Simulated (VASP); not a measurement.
## SrP2Pb2: energy above the fitted minimum against volume, fitted and tested on a withheld row

System: SrP2Pb2, 2 Pb, 1 Sr and 2 P in the cell, space group P-3m1. It takes the structure of a Materials Project entry for EuCd2P2 (space group 164 there), with some of its atoms replaced by other elements, volume scaled by an estimate. From the study “SrP2Pb2 with PBE + D3(BJ): from relaxation to properties”.

Method: Birch-Murnaghan fit, PBE with D3(BJ); plane waves and PAW; invented cell (VASP 6.6.1). Spin-orbit coupling is left out, and with elements this heavy it would split and shift bands near the edges, and it can change the kind of a small gap. All values are for a static lattice at zero temperature.

Results; the value marked ? is withheld:

| volume (Å³/atom) | energy above the fitted minimum (eV/atom) |
| --- | --- |
| 26.692 | 0.01795 |
| 27.26 | 0.00782 |
| 27.828 | 0.00198 |
| 28.395 | 0.00001 |
| 28.963 | 0.00151 |
| 29.531 | 0.00617 |
| 30.099 | ? |

**Question.** Choose a law, fit it, and give the withheld energy above the fitted minimum (volume = 30.099 Å³/atom).

**Law.** Energy against volume follows the Birch–Murnaghan form, which is a polynomial in the Eulerian strain: third order, a cubic in t = (V/28.395)^(−2/3) − 1. In symbols, E = c0 + c1 t + c2 t² + c3 t³, with energy above the fitted minimum in eV/atom.

**Fit.** Least squares on 6 rows gives c0 = 6.3313e-6, c1 = 0.0132863, c2 = 9.78156 and c3 = 0.688842.

| volume (Å³/atom) | t | computed | fit | computed − fit |
| --- | --- | --- | --- | --- |
| 26.692 | 0.042095 | 0.01795 | 0.017950 | 0.000000 |
| 27.26 | 0.027568 | 0.00782 | 0.007821 | -0.000001 |
| 27.828 | 0.013538 | 0.00198 | 0.001981 | -0.000001 |
| 28.395 | 0 | 0.00001 | 0.000006 | 0.000004 |
| 28.963 | -0.013117 | 0.00151 | 0.001514 | -0.000004 |
| 29.531 | -0.025813 | 0.00617 | 0.006169 | 0.000001 |

The slope vanishes at t = -6.79e-4, so the minimum lies at V = 28.395 × (1 + t)^(−3/2) = 28.42 Å³/atom. There B = V d²E/dV² = (4/9)(1 + t)² (d²E/dt²) / V = 48.9 GPa.

**Prediction.** At volume = 30.099 Å³/atom, t = -0.038108, so the law predicts 0.013667 eV/atom. The computed value is 0.01365 eV/atom, 0.000017 below the prediction. The row lies beyond the fitted rows, so this is an extrapolation. The miss is 7.5 times the rms residual of the fit, 0.000002.

Wall times in the study that this comes from, which may hold more runs than are used here (VASP, PBE+D3(BJ), SrP2Pb2, 5 atoms, cutoff 400 eV), all on 2 MPI ranks of AMD EPYC 7R43 (Zen 3), shared host:

| run | k-mesh | runs | wall time |
| --- | --- | --- | --- |
| cell relaxation | 4×4×2 | 1 | 4.2 min |
| cell relaxation | 6×6×3 | 1 | 84 s |
| SCF | 6×6×3 | 8 | 30 to 46 s each |
| SCF and bands | 6×6×3 | 1 | 3.5 min |
| SCF and DOS | 9×9×4 | 1 | 88 s |

[Hosts, paths, dates, database ids (printed as entryN), source tags and the programs' standing remarks are cut or masked in the printed files.]

[In band tables of VASP the shares of atoms and orbitals are scaled to a sum of 1 inside the atoms' spheres.]
